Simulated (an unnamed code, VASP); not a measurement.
**GaAs: VASP beside the unnamed code**

Aim: how closely do two programs agree when they are given the same cell, functional and k mesh? The cell is taken from a series of runs on this material, whose earlier steps may have relaxed, scaled, displaced or heated it; both programs get it as it stands.

Calculated with the unnamed code; plane waves, with VASP 6.6.1 beside it; G0W0 gap at HSE06 form with 35 % exact exchange, screening 0.2078 1/A.

### 1. Set-up

The structure is cubic, space group F-43m (No. 216). Conventional cell: a = 5.654 Å, b = 5.654 Å, c = 5.654 Å, α = 90.00°, β = 90.00°, γ = 90.00°. Nearest to Ga lie 4 As at 2.45 Å. Nearest to As lie 4 Ga at 2.45 Å. Farther neighbours are not listed.

Coordinates:

```cif
data_structure
_symmetry_space_group_name_H-M 'F-43m'
_symmetry_Int_Tables_number 216
_cell_length_a 5.6537
_cell_length_b 5.6537
_cell_length_c 5.6537
_cell_angle_alpha 90.000
_cell_angle_beta 90.000
_cell_angle_gamma 90.000
_cell_volume 180.72
loop_
_atom_site_label
_atom_site_type_symbol
_atom_site_symmetry_multiplicity
_atom_site_Wyckoff_symbol
_atom_site_fract_x
_atom_site_fract_y
_atom_site_fract_z
_atom_site_occupancy
Ga1 Ga 4 a 0.00000 0.00000 0.00000 1
As1 As 4 d 0.25000 0.25000 0.75000 1
```

### 2. VASP: G0W0 gap, HSE06 form with 35 % exact exchange, screening 0.2078 1/A

Quasiparticle shifts depend on high empty states and on the cores, so they are the hardest test of two PAW sets.

Lines of VASP's logs that name or quote its potential files are left out.

The run reads the wave functions of an earlier VASP run, which isn't shown here.

Contents of INCAR:

```
SYSTEM = GaAs
PREC = Accurate
ENCUT = 430
ISMEAR = 0
SIGMA = 0.01
LREAL = .FALSE.
LHFCALC = .TRUE.
AEXX = 0.25
GGA = PE
HFSCREEN = 0.2
LASPH = .TRUE.
NBANDS = 200
PRECFOCK = Fast
ALGO = EVGW0
NELMGW = 1
ENCUTGW = 150
NOMEGA = 64
NBANDSGW = 24
LWAVE = .FALSE.
LCHARG = .FALSE.
```

Contents of POSCAR:

```
GaAs
1.0
    0.0000000000      2.8268500000      2.8268500000
    2.8268500000      0.0000000000      2.8268500000
    2.8268500000      2.8268500000      0.0000000000
Ga As
1 1
Direct
    0.0000000000      0.0000000000      0.0000000000
    0.2500000000      0.2500000000      0.2500000000
```

Contents of KPOINTS:

```
Automatic mesh
0
Gamma
6 6 6
0 0 0
```

Potentials, in the order of the species: Ga_d_GW and As_GW (PBE family, release 64).

Started as:

```bash
$ mpirun -np 8 vasp_std
```

Numbers of over 12 decimals in the logs are rounded to 6 here.

Output:

```text
[banner, memory and clock lines left out]
running    8 mpi-ranks, on    1 nodes
 distrk:  each k-point on    8 cores,    1 groups
 distr:  one band on    1 cores,    8 groups

 POSCAR found type information on POSCAR GaAs
 POSCAR found :  2 types and       2 ions
|                                                                             |
|           W    W    AA    RRRRR   N    N  II  N    N   GGGG   !!!           |
|           W    W   A  A   R    R  NN   N  II  NN   N  G    G  !!!           |
|           W    W  A    A  R    R  N N  N  II  N N  N  G       !!!           |
|           W WW W  AAAAAA  RRRRR   N  N N  II  N  N N  G  GGG   !            |
|           WW  WW  A    A  R   R   N   NN  II  N   NN  G    G                |
|           W    W  A    A  R    R  N    N  II  N    N   GGGG   !!!           |
|                                                                             |
|     For optimal performance we recommend to set                             |
|       NCORE = 2 up to number-of-cores-per-socket                            |
|     NCORE specifies how many cores store one orbital (NPAR=cpu/NCORE).      |
|     This setting can greatly improve the performance of VASP for DFT.       |
|     The default, NCORE=1 might be grossly inefficient on modern             |
|     multi-core architectures or massively parallel machines. Do your [...]  |
|     Unfortunately you need to use the default for GW and RPA                |
|     calculations (for HF NCORE is supported but not extensively tested      |
|     yet).                                                                   |
|                                                                             |

|                                                                             |
|           W    W    AA    RRRRR   N    N  II  N    N   GGGG   !!!           |
|           W    W   A  A   R    R  NN   N  II  NN   N  G    G  !!!           |
|           W    W  A    A  R    R  N N  N  II  N N  N  G       !!!           |
|           W WW W  AAAAAA  RRRRR   N  N N  II  N  N N  G  GGG   !            |
|           WW  WW  A    A  R   R   N   NN  II  N   NN  G    G                |
|           W    W  A    A  R    R  N    N  II  N    N   GGGG   !!!           |
|                                                                             |
|     The default for ENCUTGWSOFT is different in this version of VASP.       |
|     please manually set ENCUTGWSOFT =150 in the INCAR file.                 |
|                                                                             |

 LDA part: xc-table for (Slater+PW92), standard interpolation
 found WAVECAR, reading the header
 POSCAR, INCAR and KPOINTS ok, starting setup
 FFT: planning ... GRIDC
 FFT: planning ... GRID_SOFT
 FFT: planning ... GRID
 reading WAVECAR
 the WAVECAR file was read successfully
 initial charge from wavefunction

 The Fermi energy was updated, please check that it is located mid-gap
 values below the HOMO (VB) or above the LUMO (CB) will cause erroneous energies
 E-fermi :   4.1225

 calculate exact exchange contribution
 the WAVEDER file was read successfully
energies w=
    0.000    0.000    0.470    0.000    0.940    0.000    1.407    0.000
    1.871    0.000    2.332    0.000    2.787    0.000    3.237    0.000
    3.682    0.000    4.121    0.000    4.553    0.000    4.980    0.000
    5.401    0.000    5.816    0.000    6.225    0.000    6.631    0.000
    7.031    0.000    7.429    0.000    7.823    0.000    8.215    0.000
    8.606    0.000    8.996    0.000    9.386    0.000    9.777    0.000
   10.171    0.000   10.568    0.000   10.969    0.000   11.375    0.000
   11.788    0.000   12.209    0.000   12.640    0.000   13.081    0.000
   13.536    0.000   14.005    0.000   14.491    0.000   14.997    0.000
   15.524    0.000   16.077    0.000   16.659    0.000   17.273    0.000
   17.925    0.000   18.621    0.000   19.365    0.000   20.166    0.000
   21.034    0.000   21.979    0.000   23.014    0.000   24.155    0.000
   25.422    0.000   26.839    0.000   28.439    0.000   30.262    0.000
   32.360    0.000   34.803    0.000   37.687    0.000   41.143    0.000
   45.361    0.000   50.626    0.000   57.375    0.000   66.334    0.000
   78.782    0.000   97.218    0.000  127.267    0.000  184.784    0.000
 responsefunction array rank=     200
 LDA part: xc-table for (Slater+PW92), standard interpolation

 allocating   8 responsefunctions rank=   200
 shmem allocating  64 responsefunctions rank=   200
 response function shared by NCSHMEM nodes    1
 Doing            8  frequencies on each core in blocks of           64
NQ=   1    0.0000    0.0000    0.0000,
|.........|.........|.........|.........|.........|.........|.........|.........
 performed        896000 updates of chi_q(r,r)
 total number of BLAS operations        204.77 Gflops
NQ=   2    0.1667    0.0000    0.0000,
|.........|.........|.........|.........|.........|.........|.........|.........
 performed       2445000 updates of chi_q(r,r)
 total number of BLAS operations        571.38 Gflops
NQ=   3    0.3333    0.0000    0.0000,
|.........|.........|.........|.........|.........|.........|.........|.........
 performed       3994000 updates of chi_q(r,r)
 total number of BLAS operations        986.38 Gflops
NQ=   4    0.5000    0.0000    0.0000,
|.........|.........|.........|.........|.........|.........|.........|.........
 performed       5312000 updates of chi_q(r,r)
 total number of BLAS operations       1328.16 Gflops
NQ=   5    0.1667    0.1667    0.0000,
|.........|.........|.........|.........|.........|.........|.........|.........
 performed       6861000 updates of chi_q(r,r)
 total number of BLAS operations       1734.14 Gflops
NQ=   6    0.3333    0.1667    0.0000,
|.........|.........|.........|.........|.........|.........|.........|.........
 performed       9235000 updates of chi_q(r,r)
 total number of BLAS operations       2419.92 Gflops
NQ=   7    0.5000    0.1667    0.0000,
|.........|.........|.........|.........|.........|.........|.........|.........
 performed      11609000 updates of chi_q(r,r)
 total number of BLAS operations       3105.71 Gflops
NQ=   8   -0.3333    0.1667    0.0000,
|.........|.........|.........|.........|.........|.........|.........|.........
 performed      13983000 updates of chi_q(r,r)
 total number of BLAS operations       3791.50 Gflops
NQ=   9   -0.1667    0.1667    0.0000,
|.........|.........|.........|.........|.........|.........|.........|.........
 performed      16050000 updates of chi_q(r,r)
 total number of BLAS operations       4351.45 Gflops
NQ=  10    0.3333    0.3333    0.0000,
|.........|.........|.........|.........|.........|.........|.........|.........
 performed      17599000 updates of chi_q(r,r)
 total number of BLAS operations       4817.84 Gflops
NQ=  11    0.5000    0.3333    0.0000,
|.........|.........|.........|.........|.........|.........|.........|.........
 performed      19973000 updates of chi_q(r,r)
 total number of BLAS operations       5518.14 Gflops
NQ=  12   -0.3333    0.3333    0.0000,
|.........|.........|.........|.........|.........|.........|.........|.........
 performed      22040000 updates of chi_q(r,r)
 total number of BLAS operations       6090.33 Gflops
NQ=  13    0.5000    0.5000    0.0000,
|.........|.........|.........|.........|.........|.........|.........|.........
 performed      23224000 updates of chi_q(r,r)
 total number of BLAS operations       6432.33 Gflops
NQ=  14    0.5000    0.3333    0.1667,
|.........|.........|.........|.........|.........|.........|.........|.........
 performed      25886000 updates of chi_q(r,r)
 total number of BLAS operations       7193.22 Gflops
NQ=  15   -0.3333    0.3333    0.1667,
|.........|.........|.........|.........|.........|.........|.........|.........
 performed      28395000 updates of chi_q(r,r)
 total number of BLAS operations       7948.65 Gflops
NQ=  16   -0.3333    0.5000    0.1667,
|.........|.........|.........|.........|.........|.........|.........|.........
 performed      30472000 updates of chi_q(r,r)
 total number of BLAS operations       8586.97 Gflops
 resolving degeneracies of screened two electron integrals

 calculate QP shifts <psi_nk| G(iteration)W_0 |psi_nk>: iteration 1
 entering main loop
```

OUTCAR, selected parts (step 2):

```text
ion  position               nearest neighbor table
   1  0.000  0.000  0.000-   2 2.45   2 2.45   2 2.45   2 2.45
   2  0.250  0.250  0.250-   1 2.45   1 2.45   1 2.45   1 2.45

  LATTYP: Found a face centered cubic cell.
 ALAT       =     5.6537000000

 Subroutine GETGRP returns: Found 24 space group operations
 (whereof 24 operations were pure point group operations)

The static configuration has the point symmetry T_d .

 Found     16 irreducible k-points:

   k-points           NKPTS =     16   k-points in BZ     NKDIM =    216   number of bands    NBANDS=    200

   dimension x,y,z NGX =    28 NGY =   28 NGZ =   28
   dimension x,y,z NGXF=    56 NGYF=   56 NGZF=   56

   ENCUT  =  430.0 eV  31.60 Ry    5.62 a.u.   6.76  6.76  6.76*2*pi/ulx,y,z

   NELECT =      18.0000    total number of electrons

  energy-cutoff  :      430.00
  volume of cell :       45.18
      direct lattice vectors                 reciprocal lattice vectors
     0.000000000  2.826850000  2.826850000    -0.176875321  0.176875321  0.176875321
     2.826850000  0.000000000  2.826850000     0.176875321 -0.176875321  0.176875321
     2.826850000  2.826850000  0.000000000     0.176875321  0.176875321 -0.176875321

 k-points in reciprocal lattice and weights: Automatic mesh
   0.00000000  0.00000000  0.00000000       0.005
   0.16666667  0.00000000  0.00000000       0.037
   0.33333333  0.00000000  0.00000000       0.037
   0.50000000  0.00000000  0.00000000       0.019
   0.16666667  0.16666667  0.00000000       0.028
   0.33333333  0.16666667  0.00000000       0.111
   0.50000000  0.16666667  0.00000000       0.111
  -0.33333333  0.16666667  0.00000000       0.111
  -0.16666667  0.16666667  0.00000000       0.056
[...]
-0.33333333  0.33333333  0.16666667       0.111
  -0.33333333  0.50000000  0.16666667       0.056

 E-fermi :   4.1225

 QP shifts <psi_nk| G(iteration)W_0 |psi_nk>: iteration 1
 for sc-GW calculations column KS-energies equals QP-energies in previous step
 and V_xc(KS)=  KS-energies - (<T + V_ion + V_H > + <T+V_H+V_ion>^1  + <V_x>^1)
 k-point   1 :       0.0000    0.0000    0.0000
  band No.  KS-energies  QP-energies   sigma(KS)   V_xc(KS)     V^pw_x(r,r')   Z            occupation Imag(sigma)
    ...
      6     -10.5355      -9.9676     -11.9255     -12.7874     -18.0801       0.6588       2.0000       0.8789
      7       3.4238       3.1910     -12.5483     -12.2535     -13.4772       0.7896       2.0000       0.0414
      8       3.4238       3.1910     -12.5483     -12.2535     -13.4772       0.7896       2.0000       0.0414
      9       3.4238       3.1910     -12.5483     -12.2535     -13.4772       0.7896       2.0000       0.0414
     10       4.8212       5.0019     -10.6482     -10.8754      -7.0824       0.7953       0.0000      -0.0365
     11       7.9744       7.8197      -9.7288      -9.5309      -5.5455       0.7814       0.0000      -0.0537
     12       7.9744       7.8197      -9.7288      -9.5309      -5.5455       0.7814       0.0000      -0.0537
     13       7.9744       7.8197      -9.7288      -9.5309      -5.5455       0.7814       0.0000      -0.0537
    ...

 k-point   2 :       0.1667    0.0000    0.0000
  band No.  KS-energies  QP-energies   sigma(KS)   V_xc(KS)     V^pw_x(r,r')   Z            occupation Imag(sigma)
    ...
      6     -10.1918      -9.6350     -12.0497     -12.8840     -18.1045       0.6673       2.0000       0.8627
      7       0.6276       0.5010     -12.0030     -11.8370     -13.5299       0.7624       2.0000       0.0599
      8       3.0222       2.7862     -12.3801     -12.0799     -13.3824       0.7864       2.0000       0.0424
      9       3.0222       2.7862     -12.3801     -12.0799     -13.3824       0.7864       2.0000       0.0424
     10       5.8766       5.9343     -10.2842     -10.3575      -6.5763       0.7880       0.0000      -0.0400
     11       8.5567       8.3934      -9.8475      -9.6372      -5.5232       0.7767       0.0000      -0.0610
     12       8.5567       8.3934      -9.8475      -9.6372      -5.5232       0.7767       0.0000      -0.0610
     13       8.9721       8.8298     -10.0052      -9.8217      -5.6550       0.7757       0.0000      -0.0679
    ...

 k-point   3 :       0.3333    0.0000    0.0000
  band No.  KS-energies  QP-energies   sigma(KS)   V_xc(KS)     V^pw_x(r,r')   Z            occupation Imag(sigma)
    ...
      6      -9.2933      -8.7614     -12.3812     -13.1540     -18.1651       0.6883       2.0000       0.8040
      7      -2.3772      -2.3649     -11.6246     -11.6415     -14.4566       0.7292       2.0000       0.1623
      8       2.4287       2.1925     -12.2379     -11.9362     -13.4163       0.7832       2.0000       0.0459
      9       2.4287       2.1925     -12.2379     -11.9362     -13.4163       0.7832       2.0000       0.0459
     10       5.4214       5.4449      -9.9468      -9.9765      -6.2966       0.7914       0.0000      -0.0414
     11       8.9785       8.7913      -9.5800      -9.3386      -5.1663       0.7760       0.0000      -0.0698
     12       8.9785       8.7913      -9.5800      -9.3386      -5.1663       0.7760       0.0000      -0.0698
     13      11.6967      11.3879      -9.3790      -8.9689      -4.2320       0.7532       0.0000      -0.1649
    ...

 k-point   4 :       0.5000    0.0000    0.0000
  band No.  KS-energies  QP-energies   sigma(KS)   V_xc(KS)     V^pw_x(r,r')   Z            occupation Imag(sigma)
    ...
      6      -8.6176      -8.1002     -12.7154     -13.4534     -18.2986       0.7010       2.0000       0.7432
      7      -3.7934      -3.7083     -11.2632     -11.3818     -14.6682       0.7175       2.0000       0.2678
      8       2.1915       1.9569     -12.2027     -11.9024     -13.4581       0.7811       2.0000       0.0477
      9       2.1915       1.9569     -12.2027     -11.9024     -13.4581       0.7811       2.0000       0.0477
     10       5.1872       5.2113      -9.9339      -9.9643      -6.3385       0.7927       0.0000      -0.0408
     11       8.8936       8.6976      -9.3803      -9.1282      -5.0127       0.7776       0.0000      -0.0696
     12       8.8936       8.6976      -9.3803      -9.1282      -5.0127       0.7776       0.0000      -0.0696
     13      12.0804      11.5983      -7.6017      -6.9700      -2.4877       0.7631       0.0000      -0.1701
    ...

[... 4 further parts left out ...]
```

### Correction: the share of exact exchange, and the frequency grid

The two programs did not start from the same functional. The comparison was meant to have 35 % exact exchange, as the headings say and as the unnamed code was given, but the INCAR of VASP's run of step 2 has AEXX = 0.25. That is a valid input, so VASP had no reason to object, and the first comparison says nothing about the programs. The ground state, the empty bands and the GW step all have to be run again with the right share.

The frequency grid is coarse too. With NOMEGA = 64 and the range left to VASP, the grid reaches 185 eV, and near 10 eV its points lie 0.39 eV apart. A coarse grid also brings a wide broadening, because the default CSHIFT goes as OMEGAMAX/NOMEGA, and that shifts the quasiparticle levels.

The rerun takes more frequencies, sets the end of the grid's dense part (OMEGAMAX), and fixes CSHIFT so that grid and broadening can be tested one at a time. After a fresh ground state and empty bands, the GW step runs with these changes:

```diff
-AEXX = 0.25
+AEXX = 0.35
-HFSCREEN = 0.2
+HFSCREEN = 0.2078
-NOMEGA = 64
+NOMEGA = 384
+MAXMEM = 1400
+OMEGAMAX = 30
+CSHIFT = 0.2
```

MAXMEM only caps each rank's memory. Started by `mpirun -np 8 vasp_std`, it gives these band edges in OUTCAR:

```text
 k-point   1 :       0.0000    0.0000    0.0000
  band No.  KS-energies  QP-energies   sigma(KS)   V_xc(KS)     V^pw_x(r,r')   Z            occupation Imag(sigma)
    ...
      9       3.2489       3.1370     -12.5641     -12.4235     -13.5143       0.7957       2.0000       0.0056
     10       5.0196       5.0981     -10.5215     -10.6190      -6.9249       0.8042       0.0000      -0.0514
```

All runs of the test:

| run | NOMEGA | OMEGAMAX (eV) | CSHIFT (eV) | spacing near 10 eV (eV) | gap (eV) |
| --- | --- | --- | --- | --- | --- |
| first run | 64 | default | default | 0.39 | 1.811 |
| with AEXX mended | 64 | default | default | 0.40 | 1.971 |
| test | 192 | 30 | 0.4 | 0.30 | 1.972 |
| test | 192 | 30 | 0.2 | 0.30 | 1.961 |
| rerun | 384 | 30 | 0.2 | 0.15 | 1.961 |

Doubling the grid from 192 to 384 points moves the gap by under 1 meV. Halving the broadening from 0.4 to 0.2 eV moves it by 11 meV. So the frequency integration is now good to about 0.02 eV. The first run was on 8 MPI ranks of Intel Xeon Platinum 8488C (Sapphire Rapids), shared host. The new runs used another build of VASP 6.6.1, on 8 MPI ranks of AMD EPYC (Zen 3) in a virtual machine, shared host.

The quasiparticle gap on this mesh is 1.96 eV, not 1.81 eV: the first set-up put it 0.15 eV (8 %) too low. The reruns keep the bands, response cutoff and k mesh of the first, so they say nothing about convergence in those.

(Part 1 of 2 ends here.)

[Lines on the potential files, build, host, timing and source positions are cut from VASP's logs without a mark.]

[Logs are printed without paths, hosts, clocks, repeated set-up lines and the standing remarks that a program may print on its own settings, such as how far it seeks lower states.]

[Hosts, paths, dates, database ids (printed as entryN), source tags and the programs' standing remarks are cut or masked in the printed files.]
